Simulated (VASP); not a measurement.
# MgO (P6_3mc) in VASP: settings compared

The runs below take MgO through single point, relaxation of cell and atoms, with PBEsol, LDA.

All numbers are computed with VASP 6.6.1; they aren't measurements. Logs are shortened: lines on timing, memory, paths and dates and some standing lists are left out, and cuts for length are marked.

**1. The cell of the first run**

Symmetry: P6_3mc, No. 186, hexagonal system. The conventional cell has a = 3.301 Å, b = 3.301 Å, c = 5.028 Å, α = 90.00°, β = 90.00°, γ = 120.00°. Within 2.6 Å of Mg (site symmetry 3m) lie 4 O at 1.98 to 1.99 Å. O (site symmetry 3m) has 4 Mg at 1.98 to 1.99 Å within 2.6 Å.

**2. Single point, PBEsol**

INCAR reads:

```
  PREC = Accurate
  ENCUT = 520
  EDIFF = 1E-7
  ISMEAR = 0
  SIGMA = 0.02
  LREAL = F
  LASPH = T
  NELM = 60
  ALGO = Normal
  ISIF = 2
  LWAVE = F
  LCHARG = F
  GGA = PS
  NBANDS = 16
```

KPOINTS reads:

```
regular mesh
0
Gamma
  9 9 6
```

POSCAR reads:

```
MgO
1.0
    3.3008543351      0.0000000000      0.0000000000
   -1.6504271676      2.8586237084      0.0000000000
    0.0000000000      0.0000000000      5.0282053079
Mg O
2 2
Direct
    0.3333333333      0.6666666667      0.4912900085
    0.6666666667      0.3333333333     -0.0087099915
    0.6666666667      0.3333333333      0.3877199915
    0.3333333333      0.6666666667      0.8877199915
```

Potentials or basis: VASP PAW PBE potentials, release 64 (Mg, O).

Command:

```bash
$ cat potpaw_PBE.64/Mg/POTCAR potpaw_PBE.64/O/POTCAR > POTCAR
$ mpirun -np 1 vasp_std > vasp.out
```

OUTCAR:

```text
PREC = Accurate
   ENCUT = 520
   EDIFF = 1E-7
   ISMEAR = 0
   LREAL = F
   LASPH = T
   NELM = 60
   ISIF = 2
   GGA = PS

 ion  position               nearest neighbor table
   1  0.333  0.667  0.491-   3 1.98   3 1.98   3 1.98   4 1.99   2 3.15   2 3.15   2 3.15   2 3.15
                             2 3.15   2 3.15
   2  0.667  0.333  0.991-   4 1.98   4 1.98   4 1.98   3 1.99   1 3.15   1 3.15   1 3.15   1 3.15
                             1 3.15   1 3.15
   3  0.667  0.333  0.388-   1 1.98   1 1.98   1 1.98   2 1.99
   4  0.333  0.667  0.888-   2 1.98   2 1.98   2 1.98   1 1.99

  LATTYP: Found a hexagonal cell.
 ALAT       =     3.3008543351
 C/A-ratio  =     1.5233042108

  Lattice vectors:

 A1 = (   3.3008543351,   0.0000000000,   0.0000000000)
 A2 = (  -1.6504271676,   2.8586237084,   0.0000000000)
 A3 = (   0.0000000000,   0.0000000000,   5.0282053079)

Analysis of symmetry for initial positions (statically):
=====================================================================
 Subroutine PRICEL returns:
 Original cell was already a primitive cell.

 Routine SETGRP: Setting up the symmetry group for a
 hexagonal supercell.

 Subroutine GETGRP returns: Found 12 space group operations
 (whereof  6 operations were pure point group operations)
 out of a pool of 24 trial point group operations.

The static configuration has the point symmetry C_3v.
 The point group associated with its full space group is C_6v.

Analysis of symmetry for dynamics (positions and initial velocities):
=====================================================================
 Subroutine PRICEL returns:
 Original cell was already a primitive cell.

 Routine SETGRP: Setting up the symmetry group for a
 hexagonal supercell.

 Subroutine GETGRP returns: Found 12 space group operations
 (whereof  6 operations were pure point group operations)
 out of a pool of 24 trial point group operations.

The dynamic configuration has the point symmetry C_3v.
 The point group associated with its full space group is C_6v.

 Subroutine INISYM returns: Found 12 space group operations
 (whereof  6 operations are pure point group operations),
 and found     1 'primitive' translations

----------------------------------------------------------------------------------------

                                     Primitive cell

  volume of cell :      47.4456

  direct lattice vectors                    reciprocal lattice vectors
     3.300854335  0.000000000  0.000000000     0.302951872  0.174909345  0.000000000
    -1.650427168  2.858623708  0.000000000     0.000000000  0.349818690  0.000000000
     0.000000000  0.000000000  5.028205308     0.000000000  0.000000000  0.198878116

  length of vectors
     3.300854335  3.300854335  5.028205308     0.349818690  0.349818690  0.198878116

  position of ions in fractional coordinates (direct lattice)
     0.333333333  0.666666667  0.491290009
     0.666666667  0.333333333  0.991290009
     0.666666667  0.333333333  0.387719991
     0.333333333  0.666666667  0.887719991

  ion indices of the primitive-cell ions
   primitive index   ion index
                 1           1
                 2           2
                 3           3
                 4           4

----------------------------------------------------------------------------------------

 KPOINTS: regular mesh

Automatic generation of k-mesh.
 Grid dimensions read from file:
 generate k-points for:    9    9    6

 Generating k-lattice:

  Cartesian coordinates                     Fractional coordinates (reciprocal lattice)
     0.033661319  0.019434372  0.000000000     0.111111111 -0.000000000  0.000000000
     0.000000000  0.038868743  0.000000000     0.000000000  0.111111111  0.000000000
     0.000000000  0.000000000  0.033146353     0.000000000  0.000000000  0.166666667

  Length of vectors
     0.038868743  0.038868743  0.033146353

  Shift w.r.t. Gamma in fractional coordinates (k-lattice)
     0.000000000  0.000000000  0.000000000

 Subroutine IBZKPT returns following result:
 ===========================================

 Found     48 irreducible k-points:

 Following reciprocal coordinates:
            Coordinates               Weight
  0.000000  0.000000  0.000000      1.000000
  0.111111  0.000000  0.000000      6.000000
  0.222222  0.000000  0.000000      6.000000
  0.333333  0.000000  0.000000      6.000000
  0.444444  0.000000  0.000000      6.000000
  0.111111  0.111111  0.000000      6.000000
[... 16 lines left out ...]
  0.333333  0.222222  0.166667     24.000000
  0.333333  0.333333  0.166667      4.000000
 [... further k-points ...]
   k-points           NKPTS =     48   k-points in BZ     NKDIM =     48   number of bands    NBANDS=     16
   number of dos      NEDOS =    301   number of ions     NIONS =      4
   total plane-waves  NPLWV =  31360
   dimension x,y,z NGX =    28 NGY =   28 NGZ =   40
   dimension x,y,z NGXF=    56 NGYF=   56 NGZF=   80
   ions per type =               2   2
   NGX,Y,Z   is equivalent  to a cutoff of  14.10, 14.10, 13.23 a.u.
   NGXF,Y,Z  is equivalent  to a cutoff of  28.20, 28.20, 26.45 a.u.
 SYSTEM =  unknown system
   PREC   = accura    normal or accurate (medium, high low for compatibility)
   ISTART =      0    job   : 0-new  1-cont  2-samecut
   ICHARG =      2    charge: 1-file 2-atom 10-const
   ISPIN  =      1    spin polarized calculation?
   LNONCOLLINEAR =      F non collinear calculations
   LSORBIT =      F    spin-orbit coupling
   LASPH  =      T    aspherical Exc in radial PAW
   ENCUT  =  520.0 eV  38.22 Ry    6.18 a.u.   6.14  6.14  9.35*2*pi/ulx,y,z
   NELM   =     60;   NELMIN=  2; NELMDL= -5     # of ELM steps
   EDIFF  = 0.1E-06   stopping-criterion for ELM
   LREAL  =      F    real-space projection
   EDIFFG = 0.1E-05   stopping-criterion for IOM
   NSW    =      0    number of steps for IOM
   IBRION =     -1    ionic relax: 0-MD 1-quasi-New 2-CG
   NFREE  =      0    steps in history (QN), initial steepest desc. (CG)
   ISIF   =      2    stress and relaxation
   ISYM   =      2    0-nonsym 1-usesym 2-fastsym
   POTIM  = 0.5000    time-step for ionic-motion
   TEBEG  =    0.0;   TEEND  =   0.0 temperature during run
   PSTRESS=    0.0 pullay stress
   NELECT =      16.0000    total number of electrons
   NUPDOWN=      -1.0000    fix difference up-down
   EMIN   =  10.00;   EMAX   =-10.00  energy-range for DOS
   EFERMI =   0.00;   METHOD = LEGACY
   ISMEAR =     0;   SIGMA  =   0.02  broadening in eV -4-tet -1-fermi 0-gaus
   EFERMI_NEDOS =   21; number of points for ismear=-14 and -15
   IALGO  =     38    algorithm
   IMIX   =      4    mixing-type and parameters
     AMIX     =   0.40;   BMIX     =  1.00
     AMIX_MAG =   1.60;   BMIX_MAG =  1.00
  volume/ion in A,a.u.               =      11.86        80.04
  Fermi-wavevector in a.u.,A,eV,Ry     =   1.139504  2.153351 17.666763  1.298470
  Thomas-Fermi vector in A             =   2.276208
   LORBIT       =      0    0 simple, 1 ext, 2 COOP (PROOUT), +10 PAW based schemes
   GGA     = PS    functional components
   LHFCALC =     F    Hartree Fock is set to
   AEXX    =    0.0000 exact exchange contribution
   IVDW    =     0    specifies the selected vdW correction
   LEPSILON=     F    determine dielectric tensor
   LRPA    =     F    only Hartree local field effects (RPA)
 non-spin polarized calculation
 Gauss-broadening in eV      SIGMA  =   0.02
  energy-cutoff  :      520.00
  volume of cell :       47.45
 maximum number of plane-waves:      1296
 NGX is ok and might be reduce to    28
   NGX = 13   NGY = 13   NGZ = 19

 number of electron      15.9999997 magnetization

 Free energy of the ion-electron system (eV)
  ---------------------------------------------------
  ext. energy  EPLUGINS =         0.00000000
  ---------------------------------------------------
  free energy    TOTEN  =       -24.55049756 eV

  energy without entropy =      -24.55049756  energy(sigma->0) =      -24.55049756

 E-fermi :   1.0695     XC(G=0):  -9.9568

 val. band max:        0.9589892680   @ k =   0.0000   0.0000   0.0000
 cond. band min:       4.3232883000   @ k =   0.0000   0.0000   0.0000
 fundamental gap:      3.3642990320
 Fermi energy:         1.0695449568

 k-point     1 :       0.0000    0.0000    0.0000
  band No.  band energies     occupation
      1     -15.1776      2.00000
      2     -14.3737      2.00000
      3      -2.3354      2.00000
      4       0.2435      2.00000
      5       0.2435      2.00000
      6       0.5678      2.00000
[... 8 lines left out ...]
     15      17.3633      0.00000
     16      17.3633      0.00000

 k-point     2 :       0.1111    0.0000    0.0000
  band No.  band energies     occupation
      1     -15.1152      2.00000
      2     -14.3520      2.00000
      3      -2.2137      2.00000
      4      -0.0699      2.00000
      5       0.1612      2.00000
      6       0.1892      2.00000
[... 8 lines left out ...]
     15      17.0479      0.00000
     16      17.2980      0.00000

 k-point     3 :       0.2222    0.0000    0.0000
  band No.  band energies     occupation
      1     -14.9468      2.00000
      2     -14.3026      2.00000
      3      -1.8708      2.00000
      4      -0.8878      2.00000
      5      -0.3793      2.00000
      6      -0.0125      2.00000
[... 8 lines left out ...]
     15      15.9425      0.00000
     16      16.3331      0.00000

 k-point     4 :       0.3333    0.0000    0.0000
  band No.  band energies     occupation
      1     -14.7286      2.00000
      2     -14.2649      2.00000
      3      -1.6656      2.00000
      4      -1.3636      2.00000
      5      -0.8838      2.00000
      6      -0.1804      2.00000
[... 8 lines left out ...]
     15      15.2691      0.00000
     16      16.4960      0.00000
[... 324 lines left out ...]
 k-point    22 :       0.2222    0.2222    0.1667
  band No.  band energies     occupation
      1     -14.5957      2.00000
      2     -14.2818      2.00000
      3      -1.6801      2.00000
      4      -1.5254      2.00000
      5      -0.5455      2.00000
      6      -0.4810      2.00000
[... 8 lines left out ...]
     15      14.7133      0.00000
     16      17.3017      0.00000

 k-point    23 :       0.3333    0.2222    0.1667
  band No.  band energies     occupation
      1     -14.4488      2.00000
      2     -14.2947      2.00000
      3      -1.8777      2.00000
      4      -1.3468      2.00000
      5      -0.9081      2.00000
      6      -0.2819      2.00000
[... 8 lines left out ...]
     15      14.4279      0.00000
     16      17.2940      0.00000

 k-point    24 :       0.3333    0.3333    0.1667
  band No.  band energies     occupation
      1     -14.3487      2.00000
      2     -14.3487      2.00000
      3      -1.7190      2.00000
      4      -1.2235      2.00000
      5      -1.2235      2.00000
      6      -0.4565      2.00000
[... 8 lines left out ...]
     15      14.2784      0.00000
     16      18.1769      0.00000

 [... further k-points ...]
[... 5 lines left out ...]
  --------------------------------------------------------------------------------------
  -------------------------------------------------------------------------------------
  Total       -0.0804168     -0.0804168     -0.0865674      0.0000000      0.0000000      0.0000000
  in kB       -2.7155701     -2.7155701     -2.9232687      0.0000000      0.0000000      0.0000000
  external PRESSURE =      -2.7848030 kB  Pullay stress =       0.0000000 kB

 VOLUME and BASIS-vectors are now :
 -----------------------------------------------------------------------------
  energy-cutoff  :      520.00
  volume of cell :       47.45
      direct lattice vectors                 reciprocal lattice vectors
     3.300854335  0.000000000  0.000000000     0.302951872  0.174909345  0.000000000
    -1.650427168  2.858623708  0.000000000     0.000000000  0.349818690  0.000000000
     0.000000000  0.000000000  5.028205308     0.000000000  0.000000000  0.198878116

 POSITION                                       TOTAL-FORCE (eV/Angst)
 -----------------------------------------------------------------------------------
     -0.00000      1.90575      2.47031        -0.000000     -0.000000      0.000249
      1.65043      0.95287      4.98441        -0.000000      0.000000      0.000249
      1.65043      0.95287      1.94954         0.000000      0.000000     -0.000249
     -0.00000      1.90575      4.46364         0.000000     -0.000000     -0.000249
 -----------------------------------------------------------------------------------
    total drift:                                0.000000     -0.000000      0.001564

  FREE ENERGIE OF THE ION-ELECTRON SYSTEM (eV)
  ---------------------------------------------------
  free  energy   TOTEN  =       -24.5504975594 eV

  energy  without entropy=      -24.5504975594  energy(sigma->0) =      -24.55049756
```

It took 19 s on 1 thread of Intel Xeon Platinum 8559C (Emerald Rapids), shared host; peak memory 0.19 GiB.

Results:

* Free energy: -24.5505 eV
* Pressure: -0.3 GPa
* Band gap on the k mesh: 3.36 eV, direct

Caveat: the PAW data sets were made with another functional, which shifts forces and pressure a little. As with any semilocal functional, this PBEsol gap is likely too small.

**3. Single point, LDA**

INCAR reads:

```
SYSTEM = MgO
PREC = Accurate
ENCUT = 520
EDIFF = 1E-6
ISMEAR = 0
SIGMA = 0.02
LREAL = .False.
LASPH = .True.
NELM = 60
ALGO = Normal
ISIF = 2
LWAVE = .False.
LCHARG = .False.
NBANDS = 16
```

KPOINTS reads:

```
regular mesh
0
Gamma
  9 9 6
  0 0 0
```

POSCAR is that of step 2.

Potentials or basis: VASP PAW LDA potentials, release 64 (Mg, O).

Command:

```bash
$ cat potpaw_LDA.64/Mg/POTCAR potpaw_LDA.64/O/POTCAR > POTCAR
$ mpirun -np 1 vasp_std > vasp.out
```

Wall time 15 s (1 thread of Intel Xeon Platinum 8559C (Emerald Rapids), shared host); peak memory 0.17 GiB.

It converged, with:

```
Free energy            : -26.2237 eV
Pressure               : -5.7 GPa
Largest force          : 0.036 eV/Å
Band gap on the k mesh : 3.38 eV, direct
```

Forces in eV/Å, atoms in the order of the input:
```
Mg   0.000  0.000  0.036
Mg   0.000  0.000  0.036
O    0.000  0.000 -0.036
O    0.000  0.000 -0.036
```

Stress tensor (GPa, compression positive):
```
-5.86  0.00  0.00
 0.00 -5.86  0.00
 0.00  0.00 -5.28
```

Levels at points of the mesh, in eV from the valence-band top:
| k point | band 5 | band 6 | band 7 | band 8 | band 9 | band 10 | band 11 | band 12 |
| --- | --- | --- | --- | --- | --- | --- | --- | --- |
| (0.00, 0.00, 0.00) | -0.72 | -0.39 | -0.39 | 0.00 | 3.38 | 8.31 | 10.09 | 13.91 |
| (0.00, 0.00, 0.50) | -0.56 | -0.56 | -0.56 | -0.56 | 5.85 | 5.85 | 12.89 | 12.89 |

(Continued in part 2 of 2.)
